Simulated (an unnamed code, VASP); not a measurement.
# Cross-check of WSe2 between VASP and the unnamed code, part 2 of 2

Aim: how closely do two programs agree when they are given the same cell, functional and k mesh? The cell is taken from a series of runs on this material, whose earlier steps may have relaxed, scaled, displaced or heated it; both programs get it as it stands.

VASP 6.6.1 and the unnamed code.

So far: The structure; the unnamed code: G0W0 gap, PBE, DFT+U.

## (3) VASP: G0W0 gap, PBE, DFT+U

Level of this step: G0W0 on PBE+U, no spin polarisation; plane waves and PAW (W_sv_GW, Se_GW) (VASP).

The same cell, functional and mesh now go to VASP, with its own data sets.

Lines of VASP's logs that name or quote its potential files are left out.

The run reads the wave functions of an earlier VASP run, which isn't shown here.

The input, INCAR:

```
SYSTEM = WSe2
PREC = Accurate
ENCUT = 340
ISMEAR = 0
SIGMA = 0.01
LREAL = .FALSE.
GGA = PE
NBANDS = 544
LASPH = .TRUE.
LMAXMIX = 4
ALGO = EVGW0
NELMGW = 1
ENCUTGW = 150
NOMEGA = 64
PRECFOCK = Fast
NBANDSGW = 48
LWAVE = .FALSE.
LCHARG = .FALSE.
```

The input, POSCAR:

```
WSe2
1.0
    3.2900000000      0.0000000000      0.0000000000
   -1.6450000000      2.8492235785      0.0000000000
    0.0000000000      0.0000000000     12.9700000000
W Se
2 4
Direct
    0.3333333333      0.6666666667      0.2500000000
    0.6666666667      0.3333333333      0.7500000000
    0.3333333333      0.6666666667      0.6210000000
    0.6666666667      0.3333333333      0.1210000000
    0.3333333333      0.6666666667      0.8790000000
    0.6666666667      0.3333333333      0.3790000000
```

The input, KPOINTS:

```
Automatic mesh
0
Gamma
6 6 2
0 0 0
```

The projector-augmented-wave data sets are W_sv_GW and Se_GW (PBE family, release 64).

The run is started by

```
mpirun -np 16 vasp_std
```

Numbers of over 12 decimals in the logs are rounded to 6 here.

What it wrote:

```text
[banner, memory and clock lines left out]
running   16 mpi-ranks, on    1 nodes
 distrk:  each k-point on   16 cores,    1 groups
 distr:  one band on    1 cores,   16 groups

 POSCAR found type information on POSCAR W Se
 POSCAR found :  2 types and       6 ions
|                                                                             |
|           W    W    AA    RRRRR   N    N  II  N    N   GGGG   !!!           |
|           W    W   A  A   R    R  NN   N  II  NN   N  G    G  !!!           |
|           W    W  A    A  R    R  N N  N  II  N N  N  G       !!!           |
|           W WW W  AAAAAA  RRRRR   N  N N  II  N  N N  G  GGG   !            |
|           WW  WW  A    A  R   R   N   NN  II  N   NN  G    G                |
|           W    W  A    A  R    R  N    N  II  N    N   GGGG   !!!           |
|                                                                             |
|     For optimal performance we recommend to set                             |
|       NCORE = 2 up to number-of-cores-per-socket                            |
|     NCORE specifies how many cores store one orbital (NPAR=cpu/NCORE).      |
|     This setting can greatly improve the performance of VASP for DFT.       |
|     The default, NCORE=1 might be grossly inefficient on modern             |
|     multi-core architectures or massively parallel machines. Do your [...]  |
|     Unfortunately you need to use the default for GW and RPA                |
|     calculations (for HF NCORE is supported but not extensively tested      |
|     yet).                                                                   |
|                                                                             |

|                                                                             |
|           W    W    AA    RRRRR   N    N  II  N    N   GGGG   !!!           |
|           W    W   A  A   R    R  NN   N  II  NN   N  G    G  !!!           |
|           W    W  A    A  R    R  N N  N  II  N N  N  G       !!!           |
|           W WW W  AAAAAA  RRRRR   N  N N  II  N  N N  G  GGG   !            |
|           WW  WW  A    A  R   R   N   NN  II  N   NN  G    G                |
|           W    W  A    A  R    R  N    N  II  N    N   GGGG   !!!           |
|                                                                             |
|     The default for ENCUTGWSOFT is different in this version of VASP.       |
|     please manually set ENCUTGWSOFT =150 in the INCAR file.                 |
|                                                                             |

 LDA part: xc-table for (Slater+PW92), standard interpolation
 found WAVECAR, reading the header
 POSCAR, INCAR and KPOINTS ok, starting setup
 FFT: planning ... GRIDC
 FFT: planning ... GRID_SOFT
 FFT: planning ... GRID
 reading WAVECAR
 the WAVECAR file was read successfully
 initial charge from wavefunction

 The Fermi energy was updated, please check that it is located mid-gap
 values below the HOMO (VB) or above the LUMO (CB) will cause erroneous energies
 E-fermi :   7.1521

 calculate exact exchange contribution
 the WAVEDER file was read successfully
|                                                                             |
|           W    W    AA    RRRRR   N    N  II  N    N   GGGG   !!!           |
|           W    W   A  A   R    R  NN   N  II  NN   N  G    G  !!!           |
|           W    W  A    A  R    R  N N  N  II  N N  N  G       !!!           |
|           W WW W  AAAAAA  RRRRR   N  N N  II  N  N N  G  GGG   !            |
|           WW  WW  A    A  R   R   N   NN  II  N   NN  G    G                |
|           W    W  A    A  R    R  N    N  II  N    N   GGGG   !!!           |
|                                                                             |
|     Automatic setting of frequency mesh for GW failed. Frequency mesh       |
|     properly not suitable for determining QP energies. Consider             |
|     increasing number of kpoints.                                           |
|                                                                             |

energies w=
    0.000    0.000    0.819    0.000    1.636    0.000    2.450    0.000
    3.258    0.000    4.060    0.000    4.854    0.000    5.638    0.000
    6.413    0.000    7.178    0.000    7.933    0.000    8.677    0.000
    9.410    0.000   10.135    0.000   10.850    0.000   11.556    0.000
   12.255    0.000   12.948    0.000   13.636    0.000   14.319    0.000
   15.000    0.000   15.679    0.000   16.358    0.000   17.039    0.000
   17.722    0.000   18.411    0.000   19.106    0.000   19.810    0.000
   20.525    0.000   21.252    0.000   21.995    0.000   22.756    0.000
   23.538    0.000   24.343    0.000   25.177    0.000   26.041    0.000
   26.941    0.000   27.883    0.000   28.870    0.000   29.911    0.000
   31.011    0.000   32.181    0.000   33.429    0.000   34.769    0.000
   36.213    0.000   37.778    0.000   39.485    0.000   41.356    0.000
   43.423    0.000   45.722    0.000   48.298    0.000   51.210    0.000
   54.533    0.000   58.365    0.000   62.836    0.000   68.125    0.000
   74.480    0.000   82.263    0.000   92.009    0.000  104.563    0.000
  121.325    0.000  144.806    0.000  179.993    0.000  238.419    0.000
 responsefunction array rank=     528
 LDA part: xc-table for (Slater+PW92), standard interpolation

 allocating   4 responsefunctions rank=   528
 shmem allocating  64 responsefunctions rank=   528
 response function shared by NCSHMEM nodes    1
 Doing            4  frequencies on each core in blocks of           64
NQ=   1    0.0000    0.0000    0.0000,
|.........|.........|.........|.........|.........|.........|.........|.........
 performed       2670000 updates of chi_q(r,r)
[... 3 lines left out ...]
 performed       7742000 updates of chi_q(r,r)
 total number of BLAS operations      16399.28 Gflops
NQ=   3    0.3333    0.0000    0.0000,
|.........|.........|.........|.........|.........|.........|.........|.........
 performed      12814000 updates of chi_q(r,r)
 total number of BLAS operations      26707.93 Gflops
NQ=   4    0.5000    0.0000    0.0000,
|.........|.........|.........|.........|.........|.........|.........|.........
 performed      16529000 updates of chi_q(r,r)
 total number of BLAS operations      34682.53 Gflops
NQ=   5    0.1667    0.1667    0.0000,
|.........|.........|.........|.........|.........|.........|.........|.........
 performed      21601000 updates of chi_q(r,r)
 total number of BLAS operations      45279.52 Gflops
NQ=   6    0.3333    0.1667    0.0000,
|.........|.........|.........|.........|.........|.........|.........|.........
 performed      27300000 updates of chi_q(r,r)
 total number of BLAS operations      56953.78 Gflops
NQ=   7    0.3333    0.3333    0.0000,
|.........|.........|.........|.........|.........|.........|.........|.........
 performed      30492000 updates of chi_q(r,r)
 total number of BLAS operations      63212.24 Gflops
NQ=   8    0.0000    0.0000    0.5000,
|.........|.........|.........|.........|.........|.........|.........|.........
 performed      33162000 updates of chi_q(r,r)
 total number of BLAS operations      68944.77 Gflops
NQ=   9    0.1667    0.0000    0.5000,
|.........|.........|.........|.........|.........|.........|.........|.........
 performed      38234000 updates of chi_q(r,r)
 total number of BLAS operations      79583.27 Gflops
NQ=  10    0.3333    0.0000    0.5000,
|.........|.........|.........|.........|.........|.........|.........|.........
 performed      43306000 updates of chi_q(r,r)
 total number of BLAS operations      89647.93 Gflops
NQ=  11    0.5000    0.0000    0.5000,
|.........|.........|.........|.........|.........|.........|.........|.........
 performed      47021000 updates of chi_q(r,r)
 total number of BLAS operations      97317.61 Gflops
NQ=  12    0.1667    0.1667    0.5000,
|.........|.........|.........|.........|.........|.........|.........|.........
 performed      52093000 updates of chi_q(r,r)
 total number of BLAS operations     107708.23 Gflops
NQ=  13    0.3333    0.1667    0.5000,
|.........|.........|.........|.........|.........|.........|.........|.........
 performed      57792000 updates of chi_q(r,r)
 total number of BLAS operations     119474.96 Gflops
NQ=  14    0.3333    0.3333    0.5000,
|.........|.........|.........|.........|.........|.........|.........|.........
 performed      60984000 updates of chi_q(r,r)
 total number of BLAS operations     126118.47 Gflops
 resolving degeneracies of screened two electron integrals

 calculate QP shifts <psi_nk| G(iteration)W_0 |psi_nk>: iteration 1
 entering main loop
```

Hardware: 16 MPI ranks of Intel Xeon Platinum 8259CL at 2.50GHz (Skylake/Cascade Lake), shared host.

OUTCAR, selected parts (step 3):

```text
ion  position               nearest neighbor table
   1  0.333  0.667  0.250-   4 2.53   6 2.53   4 2.53   6 2.53   4 2.53   6 2.53
   2  0.667  0.333  0.750-   3 2.53   5 2.53   3 2.53   5 2.53   3 2.53   5 2.53
   3  0.333  0.667  0.621-   2 2.53   2 2.53   2 2.53
   4  0.667  0.333  0.121-   1 2.53   1 2.53   1 2.53
   5  0.333  0.667  0.879-   2 2.53   2 2.53   2 2.53
   6  0.667  0.333  0.379-   1 2.53   1 2.53   1 2.53

  LATTYP: Found a hexagonal cell.
 ALAT       =     3.2900000000
 C/A-ratio  =     3.9422492401

 Subroutine GETGRP returns: Found 24 space group operations
 (whereof 12 operations were pure point group operations)

The static configuration has the point symmetry D_3d.
 The point group associated with its full space group is D_6h.

 Found     14 irreducible k-points:

   k-points           NKPTS =     14   k-points in BZ     NKDIM =     72   number of bands    NBANDS=    544

   dimension x,y,z NGX =    20 NGY =   20 NGZ =   80
   dimension x,y,z NGXF=    40 NGYF=   40 NGZF=  160

   ENCUT  =  340.0 eV  24.99 Ry    5.00 a.u.   4.95  4.95 19.50*2*pi/ulx,y,z

   NELECT =      52.0000    total number of electrons

  energy-cutoff  :      340.00
  volume of cell :      121.58
      direct lattice vectors                 reciprocal lattice vectors
     3.290000000  0.000000000  0.000000000     0.303951368  0.175486404  0.000000000
    -1.645000000  2.849223579  0.000000000     0.000000000  0.350972808  0.000000000
     0.000000000  0.000000000 12.970000000     0.000000000  0.000000000  0.077101002

 k-points in reciprocal lattice and weights: Automatic mesh
   0.00000000  0.00000000  0.00000000       0.014
   0.16666667  0.00000000  0.00000000       0.083
   0.33333333  0.00000000  0.00000000       0.083
   0.50000000  0.00000000  0.00000000       0.042
   0.16666667  0.16666667  0.00000000       0.083
   0.33333333  0.16666667  0.00000000       0.167
   0.33333333  0.33333333  0.00000000       0.028
   0.00000000  0.00000000  0.50000000       0.014
   0.16666667  0.00000000  0.50000000       0.083
[...]
0.33333333  0.16666667  0.50000000       0.167
   0.33333333  0.33333333  0.50000000       0.028

 E-fermi :   7.1521

 QP shifts <psi_nk| G(iteration)W_0 |psi_nk>: iteration 1
 for sc-GW calculations column KS-energies equals QP-energies in previous step
 and V_xc(KS)=  KS-energies - (<T + V_ion + V_H > + <T+V_H+V_ion>^1  + <V_x>^1)
 k-point   1 :       0.0000    0.0000    0.0000
  band No.  KS-energies  QP-energies   sigma(KS)   V_xc(KS)     V^pw_x(r,r')   Z            occupation Imag(sigma)
    ...
     23       5.1793       4.6370     -15.2140     -14.5062     -16.2351       0.7661       2.0000       0.1799
     24       5.5469       4.9153     -13.4551     -12.6413     -14.8732       0.7760       2.0000       0.1984
     25       5.5578       5.0758     -14.1919     -13.5590     -15.0119       0.7614       2.0000       0.1782
     26       6.6651       6.2818     -15.1342     -14.6303     -15.4227       0.7607       2.0000       0.1100
     27       9.3048       9.4608     -13.7837     -13.9868      -9.7607       0.7679       0.0000      -0.2601
     28       9.3048       9.4608     -13.7837     -13.9868      -9.7607       0.7679       0.0000      -0.2601
     29       9.3518       9.5046     -13.6985     -13.8975      -9.6574       0.7685       0.0000      -0.2626
     30       9.3518       9.5046     -13.6985     -13.8975      -9.6574       0.7685       0.0000      -0.2626
    ...

 k-point   2 :       0.1667    0.0000    0.0000
  band No.  KS-energies  QP-energies   sigma(KS)   V_xc(KS)     V^pw_x(r,r')   Z            occupation Imag(sigma)
    ...
     23       4.7819       4.1571     -13.6847     -12.8743     -15.1866       0.7710       2.0000       0.2189
     24       5.5665       4.9574     -13.4622     -12.6767     -14.8747       0.7754       2.0000       0.1961
     25       5.5766       5.1097     -14.5110     -13.8965     -15.3625       0.7599       2.0000       0.1781
     26       5.9949       5.5679     -14.7893     -14.2290     -15.4279       0.7621       2.0000       0.1491
     27       8.3082       8.3856     -13.3146     -13.4151      -9.5240       0.7698       0.0000      -0.2318
     28       8.8639       9.0289     -13.9176     -14.1311      -9.8147       0.7722       0.0000      -0.2510
     29       8.9191       9.0108     -13.8279     -13.9478      -9.9798       0.7643       0.0000      -0.2589
     30       8.9907       9.0860     -13.9684     -14.0933      -9.9721       0.7627       0.0000      -0.2778
    ...

 k-point   3 :       0.3333    0.0000    0.0000
  band No.  KS-energies  QP-energies   sigma(KS)   V_xc(KS)     V^pw_x(r,r')   Z            occupation Imag(sigma)
    ...
     23       4.9468       4.4464     -14.0225     -13.3664     -15.1505       0.7627       2.0000       0.2178
     24       5.0130       4.4222     -14.0598     -13.2899     -15.5425       0.7674       2.0000       0.2186
     25       5.1670       4.5909     -14.2500     -13.5004     -15.6407       0.7685       2.0000       0.2080
     26       5.1995       4.7155     -14.3244     -13.6893     -15.3995       0.7620       2.0000       0.2034
     27       8.2181       8.2842     -13.8661     -13.9526      -9.9191       0.7637       0.0000      -0.2460
     28       8.6078       8.7113     -14.9552     -15.0922     -10.8558       0.7552       0.0000      -0.2716
     29       8.7800       8.8926     -15.0430     -15.1923     -10.8800       0.7546       0.0000      -0.2832
     30       8.9922       9.1037     -14.4287     -14.5755     -10.2004       0.7592       0.0000      -0.2978
    ...

 k-point   4 :       0.5000    0.0000    0.0000
  band No.  KS-energies  QP-energies   sigma(KS)   V_xc(KS)     V^pw_x(r,r')   Z            occupation Imag(sigma)
    ...
     23       5.1751       4.6151     -13.3448     -12.6196     -14.5423       0.7722       2.0000       0.2007
     24       5.2516       4.6462     -13.5455     -12.7636     -14.9950       0.7741       2.0000       0.2060
     25       5.3461       4.8315     -13.9056     -13.2352     -14.9951       0.7676       2.0000       0.1926
     26       5.4980       4.9092     -13.7572     -12.9983     -15.1090       0.7759       2.0000       0.1934
     27       8.8376       8.9714     -16.0897     -16.2692     -11.6020       0.7457       0.0000      -0.3150
     28       8.8758       9.0117     -16.0783     -16.2607     -11.5650       0.7452       0.0000      -0.3190
     29       8.9920       9.0999     -14.5442     -14.6867     -10.1544       0.7566       0.0000      -0.3150
     30       9.3253       9.4651     -15.6492     -15.8360     -10.9690       0.7482       0.0000      -0.3615
    ...

[... 4 further parts left out ...]
```

This run has no spin polarisation, so a moment on W, if there is one, isn't seen.

## (4) Side by side

Known differences besides the potentials themselves: U acts on the PAW sphere in VASP and on atomic orbitals in the unnamed code, so only states and trends compare; fixed occupations in the unnamed code, narrow Gaussian smearing in VASP; the data sets hold 92 valence electrons in the unnamed code (on its PAW soft_1 files) and 52 in VASP; the cutoff is 420 eV in the unnamed code and 340 eV in VASP; the unnamed code integrates over frequency by contour deformation, VASP on a grid of NOMEGA points; the unnamed code's G0W0 levels solve the quasiparticle equation, VASP's are linearised. Total energies have different zeros and are not compared.

Both answers:

```csv
quantity,unnamed code,VASP,difference
G0W0 gap on the mesh (eV),1.29,1.38,-0.10
Kohn-Sham gap under it (eV),1.03,0.97,+0.05
```

VASP's log warns that its frequency grid doesn't suit quasiparticle energies on this mesh.

## (5) Results

- difference in G0W0 gap on the mesh (G0W0 gap, PBE, DFT+U): -0.097 eV

**Reading.** The difference in G0W0 gap on the mesh is -0.097 eV (G0W0 gap, PBE, DFT+U). The data sets hold unlike numbers of valence electrons (92 in the unnamed code and 52 in VASP), so part of the differences comes from the potentials. How closely two codes agree says nothing of how well the functional describes the real material.

## Rerun on a finer frequency grid

One thing was left open. The log of VASP's run of step 3 says:

```text
 -----------------------------------------------------------------------------
|                                                                             |
|           W    W    AA    RRRRR   N    N  II  N    N   GGGG   !!!           |
|           W    W   A  A   R    R  NN   N  II  NN   N  G    G  !!!           |
|           W    W  A    A  R    R  N N  N  II  N N  N  G       !!!           |
|           W WW W  AAAAAA  RRRRR   N  N N  II  N  N N  G  GGG   !            |
|           WW  WW  A    A  R   R   N   NN  II  N   NN  G    G                |
|           W    W  A    A  R    R  N    N  II  N    N   GGGG   !!!           |
|                                                                             |
|     Automatic setting of frequency mesh for GW failed. Frequency mesh       |
|     properly not suitable for determining QP energies. Consider             |
|     increasing number of kpoints.                                           |
|                                                                             |
 -----------------------------------------------------------------------------
```

The input set NOMEGA = 64 and nothing else about the grid, which reaches 238 eV with a spacing of 0.72 eV near 10 eV. Its first step, 0.82 eV, is too large beside a starting gap of 0.97 eV. The warning suggests more k points, but the grid itself can be refined on the same mesh. Unless CSHIFT is set, fewer frequencies also mean a wider broadening of the response, and a wide broadening shifts the quasiparticle levels.

The rerun takes more frequencies, sets the end of the grid's dense part (OMEGAMAX), and fixes CSHIFT so that grid and broadening can be tested one at a time. After a fresh ground state and empty bands, the GW step runs with these changes:

```diff
-NOMEGA = 64
+NOMEGA = 384
+MAXMEM = 1400
+OMEGAMAX = 30
+CSHIFT = 0.2
```

MAXMEM only caps each rank's memory. Started by `mpirun -np 32 vasp_std`, it gives these band edges in OUTCAR:

```text
 k-point   1 :       0.0000    0.0000    0.0000
  band No.  KS-energies  QP-energies   sigma(KS)   V_xc(KS)     V^pw_x(r,r')   Z            occupation Imag(sigma)
    ...
     26       6.6651       6.3063     -15.1070     -14.6303     -15.4227       0.7526       2.0000       0.0036
    ...
 k-point   5 :       0.1667    0.1667    0.0000
  band No.  KS-energies  QP-energies   sigma(KS)   V_xc(KS)     V^pw_x(r,r')   Z            occupation Imag(sigma)
    ...
     27       7.6391       7.5903     -13.2443     -13.1803      -9.6054       0.7633       0.0000      -0.0449
```

The series that tests it:

| run | NOMEGA | OMEGAMAX (eV) | CSHIFT (eV) | spacing near 10 eV (eV) | grid warning | gap (eV) |
| --- | --- | --- | --- | --- | --- | --- |
| first run | 64 | default | default | 0.72 | yes | 1.383 |
| the same again | 64 | default | default | 0.72 | yes | 1.383 |
| test | 192 | 30 | 0.4 | 0.30 | no | 1.298 |
| test | 192 | 30 | 0.2 | 0.30 | no | 1.288 |
| rerun | 384 | 30 | 0.2 | 0.15 | no | 1.284 |

Doubling the grid from 192 to 384 points moves the gap by 4 meV, and the warning is gone. Halving the broadening from 0.4 to 0.2 eV moves it by 10 meV. The rerun is thus converged in the frequency integration to about 0.02 eV. The first run was on 16 MPI ranks of Intel Xeon Platinum 8259CL at 2.50GHz (Skylake/Cascade Lake), shared host. The new runs used another build of VASP 6.6.1, on 32 MPI ranks of AMD EPYC (Zen 4) in a virtual machine, shared host.

The quasiparticle gap on this mesh is 1.28 eV, not 1.38 eV: the first grid put it 0.10 eV (8 %) too high. The GW correction to the starting gap is +0.31 eV in place of +0.41 eV. The smallest direct gap goes from 2.01 to 1.91 eV. Anything else that rests on VASP's first quasiparticle levels still carries the first grid's error. Convergence in the bands, the response cutoff and the k mesh is a separate matter, which this test doesn't settle.

Beside the unnamed code, whose run is unchanged:

| quantity (eV) | unnamed code | VASP, first | VASP, rerun | difference, first | difference, rerun |
| --- | --- | --- | --- | --- | --- |
| G0W0 gap | 1.29 | 1.38 | 1.28 | -0.10 | 0.00 |

The two programs' G0W0 gaps were 0.10 eV apart, and now agree to 0.01 eV. Most of the first difference came from VASP's frequency grid.

[Lines on the potential files, build, host, timing and source positions are cut from VASP's logs without a mark.]

[Logs are printed without paths, hosts, clocks, repeated set-up lines and the standing remarks that a program may print on its own settings, such as how far it seeks lower states.]

[Hosts, paths, dates, database ids (printed as entryN), source tags and the programs' standing remarks are cut or masked in the printed files.]
